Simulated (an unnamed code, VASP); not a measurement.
# Cross-check of InGaSe2 between VASP and the unnamed code, part 2 of 2

One calculation is typed for both programs; each brings its own data sets. How far apart do they land? Of the first pair: The structure shown is the start of the unnamed-code relaxation below; VASP solves that cell, so the two are compared at the walk's first step.

VASP 6.6.1 and the unnamed code.

So far: Starting point; the unnamed code: relaxation, PBE; VASP: single point, PBE, start cell, pair 1.

**3. VASP: single point, PBE, start cell, pair 1 (continued)**

Level of this step: PBE; plane waves and PAW (In_d, Se, Ga_d) (VASP).

Numbers of over 12 decimals in the logs are rounded to 6 here.

OUTCAR, selected parts (step 3):

```text
ion  position               nearest neighbor table
   1  0.667  0.000  0.344-   4 2.41   3 2.58   3 2.58   3 2.58
   2  0.000  0.000  0.235-   4 2.58   4 2.58   4 2.58
   3  0.000  0.000  0.382-   1 2.58   1 2.58   1 2.58
   4  0.667  0.000  0.272-   1 2.41   2 2.58   2 2.58   2 2.58

  LATTYP: Found a hexagonal cell.
 ALAT       =     3.8811648289
 C/A-ratio  =     8.6846651679

 Subroutine GETGRP returns: Found  6 space group operations
 (whereof  6 operations were pure point group operations)

The static configuration has the point symmetry C_3v.

 Found     21 irreducible k-points:

   k-points           NKPTS =     21   k-points in BZ     NKDIM =     21   number of bands    NBANDS=     25

   dimension x,y,z NGX =    48 NGY =   28 NGZ =  224
   dimension x,y,z NGXF=    96 NGYF=   56 NGZF=  448

   ENCUT  =  400.0 eV  29.40 Ry    5.42 a.u.  10.96  6.33 54.97*2*pi/ulx,y,z

   NELECT =      38.0000    total number of electrons

 k-points in reciprocal lattice and weights: Automatic mesh
   0.00000000  0.00000000  0.00000000       0.006
   0.07692308 -0.00000000  0.00000000       0.036
   0.15384615  0.00000000  0.00000000       0.036
   0.23076923  0.00000000  0.00000000       0.036
   0.30769231  0.00000000  0.00000000       0.036
   0.38461538  0.00000000  0.00000000       0.036
   0.46153846 -0.00000000  0.00000000       0.036
   0.00000000  0.07692308  0.00000000       0.036
   0.30769231  0.07692308  0.00000000       0.071
[...]
-0.15384615  0.23076923  0.00000000       0.036
   0.00000000  0.30769231  0.00000000       0.036

 dipolmoment           0.000000      0.000000     -0.019275 electrons x Angstroem

 average (electrostatic) potential at core
       1-104.4342       2 -61.1238       3 -61.2957       4 -73.4772

 E-fermi :  -2.7506

 k-point     1 :       0.0000    0.0000    0.0000
  band No.  band energies     occupation
    ...
     15      -4.2500      2.00000
     16      -4.2500      2.00000
     17      -3.9666      2.00000
     18      -3.9666      2.00000
     19      -3.9057      2.00000
     20      -1.8254      0.00000
     21      -0.6764      0.00000
     22       0.9621      0.00000
     23       0.9621      0.00000
     24       1.6631      0.00000
    ...

 k-point     2 :       0.0769   -0.0000    0.0000
  band No.  band energies     occupation
    ...
     15      -4.6750      2.00000
     16      -4.3955      2.00000
     17      -4.3373      2.00000
     18      -4.0454      2.00000
     19      -3.8439      2.00000
     20      -1.4443      0.00000
     21      -0.3196      0.00000
     22       0.6507      0.00000
     23       1.0394      0.00000
     24       1.7274      0.00000
    ...

 k-point     3 :       0.1538    0.0000    0.0000
  band No.  band energies     occupation
    ...
     15      -5.4719      2.00000
     16      -5.0996      2.00000
     17      -4.5638      2.00000
     18      -4.2469      2.00000
     19      -3.8355      2.00000
     20      -0.9045      0.00000
     21      -0.2403      0.00000
     22       0.7434      0.00000
     23       1.2023      0.00000
     24       1.7655      0.00000
    ...

  Total        1.3388548      1.3388555      4.8380123      0.0000003      0.0000000     -0.0000000
  in kB        4.8783609      4.8783634     17.6281780      0.0000013      0.0000000     -0.0000000
  external PRESSURE =       9.1283008 kB  Pullay stress =       0.0000000 kB

  energy-cutoff  :      400.00
  volume of cell :      439.71
      direct lattice vectors                 reciprocal lattice vectors
     6.722375000  0.000000000  0.000000000     0.148756950 -0.257654568  0.000000000
     3.361188000  1.940583000  0.000000000     0.000000000  0.515309059  0.000000000
     0.000000000  0.000000000 33.706617000     0.000000000  0.000000000  0.029667765

 POSITION                                       TOTAL-FORCE (eV/Angst)
 -----------------------------------------------------------------------------------
      4.48158      0.00000     11.59316         0.000000      0.000000      1.002190
      0.00000      0.00000      7.91120        -0.000000     -0.000000      0.770840
      0.00000      0.00000     12.86450        -0.000000      0.000000      0.945422
      4.48158      0.00000      9.18254         0.000000      0.000000     -2.718452
 -----------------------------------------------------------------------------------
    total drift:                               -0.000557     -0.000017      0.000172

  FREE ENERGIE OF THE ION-ELECTRON SYSTEM (eV)
  ---------------------------------------------------
  free  energy   TOTEN  =       -14.2806618592 eV

  energy  without entropy=      -14.2806618590  energy(sigma->0) =      -14.28066186

 vacuum level on the upper side and lower side of the slab         2.038         2.305

 total charge
# of ion       s       p       d       tot
------------------------------------------
    1        0.873   0.795   9.901  11.569
    2        1.473   2.294   0.022   3.790
    3        1.469   2.384   0.027   3.880
    4        0.913   0.702   9.977  11.591
--------------------------------------------------
tot          4.729   6.174  19.928  30.831

[... 3 further parts left out ...]
```

**4. Differences**

Known differences besides the potentials themselves: the unnamed code cuts the interaction across the vacuum, VASP repeats the sheet with a dipole correction (LDIPOL); the data sets hold 58 valence electrons in the unnamed code (on its default PAW (the set named soft_2) files) and 38 in VASP; the cutoff is 420 eV in the unnamed code and 400 eV in VASP. Total energies have different zeros and are not compared.

Forces (eV/Å; atoms numbered as in POSCAR):

```csv
atom,"unnamed code x, y, z","VASP x, y, z"
In1,"0.000, 0.000, 1.015","0.000, 0.000, 1.002"
Se2,"0.000, 0.000, 0.788","0.000, 0.000, 0.771"
Se3,"0.000, 0.000, 0.925","0.000, 0.000, 0.945"
Ga4,"0.000, 0.000, -2.728","0.000, 0.000, -2.718"
```

The forces differ by 9.0 meV/Å r.m.s., which is 1.0 % of the r.m.s. force of 0.907 eV/Å (both taken over all components). Where the cell holds vacuum, a pressure given here is an average over it and none of the material.

**5. The unnamed code: relaxation, PBE**

This run makes the geometry at which the two programs are then compared.

The structure compared here is the end of the unnamed-code relaxation.

This is the run of step 2 again, met here at its other cell.

**6. VASP: single point, PBE, relaxed cell, pair 2**

The same cell, functional, mesh and smearing now go to VASP, with its own data sets.

INCAR

```
SYSTEM = InGaSe2
PREC = Accurate
ENCUT = 400
EDIFF = 1E-06
NELM = 120
ISMEAR = -1
SIGMA = 0.05
LREAL = .FALSE.
ALGO = Normal
GGA = PE
NBANDS = 25
LORBIT = 11
LWAVE = .FALSE.
LCHARG = .FALSE.
ISIF = 2
LDIPOL = .TRUE.
IDIPOL = 3
DIPOL = 0.5 0.5 0.308
LVHAR = .TRUE.
LASPH = .TRUE.
GGA_COMPAT = .FALSE.
EFERMI = MIDGAP
NELMDL = -8
KPAR = 2
```

POSCAR

```
InGaSe2
1.0
    6.8274674406     -0.0000000088      0.0000000000
    3.4137337229      1.9709200780      0.0000000000
    0.0000000000      0.0000000000     33.7066174747
In Se Ga
1 2 1
Direct
    0.6666666667      0.0000000000      0.3458669420
    0.0000000000      0.0000000000      0.2338222857
    0.0000000000      0.0000000000      0.3858317715
    0.6666666667      0.0000000000      0.2672161639
```

KPOINTS

```
Automatic mesh
0
Gamma
13 13 1
0 0 0
```

Potentials, in the order of the species: In_d, Se and Ga_d (PBE family, release 64).

Run with:

```sh
$ mpirun -np 2 vasp_std
```

Output:

```text
[... set-up lines as in an earlier step ...]
 entering main loop
       N       E                     dE             d eps       ncg     rms          rms(c)
DAV:   1     0.254531350119E+03    0.25453E+03   -0.13781E+04  1218   0.997E+02
DAV:   2     0.152630017642E+02   -0.23927E+03   -0.23484E+03  1284   0.258E+02
DAV:   3    -0.138131617955E+02   -0.29076E+02   -0.28887E+02  1335   0.105E+02
DAV:   4    -0.149402603585E+02   -0.11271E+01   -0.11253E+01  1427   0.251E+01
[...]
DAV:  23    -0.145937470461E+02   -0.36576E-05   -0.15316E-07   888   0.117E-03    0.354E-04
DAV:  24    -0.145937482029E+02   -0.11568E-05   -0.18170E-08   840   0.838E-04    0.136E-04
DAV:  25    -0.145937488885E+02   -0.68565E-06   -0.95051E-09   784   0.573E-04
   1 F= -.14593749E+02 E0= -.14593749E+02  d E =-.941657E-07
```

Hardware: 2 MPI ranks of Intel Xeon Platinum 8488C (Sapphire Rapids), shared host.

Parts of OUTCAR (step 6):

```text
  Total       -0.0018351     -0.0018351     -0.0252096     -0.0000000      0.0000000     -0.0000000
  in kB       -0.0064822     -0.0064822     -0.0890496     -0.0000000      0.0000000     -0.0000000
  external PRESSURE =      -0.0340047 kB  Pullay stress =       0.0000000 kB

 POSITION                                       TOTAL-FORCE (eV/Angst)
 -----------------------------------------------------------------------------------
      4.55164     -0.00000     11.65800         0.000000     -0.000000     -0.018446
      0.00000      0.00000      7.88136         0.000000      0.000000     -0.021078
      0.00000      0.00000     13.00508        -0.000000      0.000000      0.021348
      4.55164     -0.00000      9.00695        -0.000000     -0.000000      0.018177
 -----------------------------------------------------------------------------------
    total drift:                                0.000002     -0.000002     -0.001552

  FREE ENERGIE OF THE ION-ELECTRON SYSTEM (eV)
  ---------------------------------------------------
  free  energy   TOTEN  =       -14.5937488885 eV

  energy  without entropy=      -14.5937487943  energy(sigma->0) =      -14.59374884

[... 1 part as in an earlier step ...]

[... 2 further parts left out ...]
[key lines of the parts left out:]
E-fermi :  -3.0080
```

**7. Side by side**

What differs besides the data sets and the points named for the pairs above, as far as they apply: the data sets hold 58 valence electrons in the unnamed code (on its default PAW (the set named soft_2) files) and 38 in VASP. Total energies have different zeros and are not compared.

Compared:

```
              quantity  unnamed  VASP  difference
gap on the k mesh (eV)   1.390  1.375      +0.015
```

The largest component of a force difference here is 22 meV/Å. A gap on the mesh is an upper bound, since the band edges may lie between its points. Where the cell holds vacuum, a pressure given here is an average over it and none of the material.

**8. Summary of results**

```json
{
  "r.m.s. force difference (single point, PBE, start cell, pair 1)": "0.99 % of the r.m.s. force",
  "difference in gap on the k mesh (single point, PBE, relaxed cell, pair 2)": "0.015 eV",
  "r.m.s. force difference (single point, PBE, relaxed cell, pair 2)": "9.9 meV/Å"
}
```

**Reading.** The r.m.s. force difference is 9.9 meV/Å (single point, PBE, relaxed cell, pair 2), within the 12 meV/Å picked in this series as the mark of a large difference. The data sets hold unlike numbers of valence electrons (58 in the unnamed code and 38 in VASP), so part of the differences may come from the potentials. 1 further pair of this series is not shown here. How closely two codes agree says nothing of how well the functional describes the real material.

[Lines on the potential files, build, host, timing and source positions are cut from VASP's logs without a mark.]

[Logs are printed without paths, hosts, clocks, repeated set-up lines and the standing remarks that a program may print on its own settings, such as how far it seeks lower states.]

[Hosts, paths, dates, database ids (printed as entryN), source tags and the programs' standing remarks are cut or masked in the printed files.]

[VASP runs that did not converge can be left out without a line of their own.]
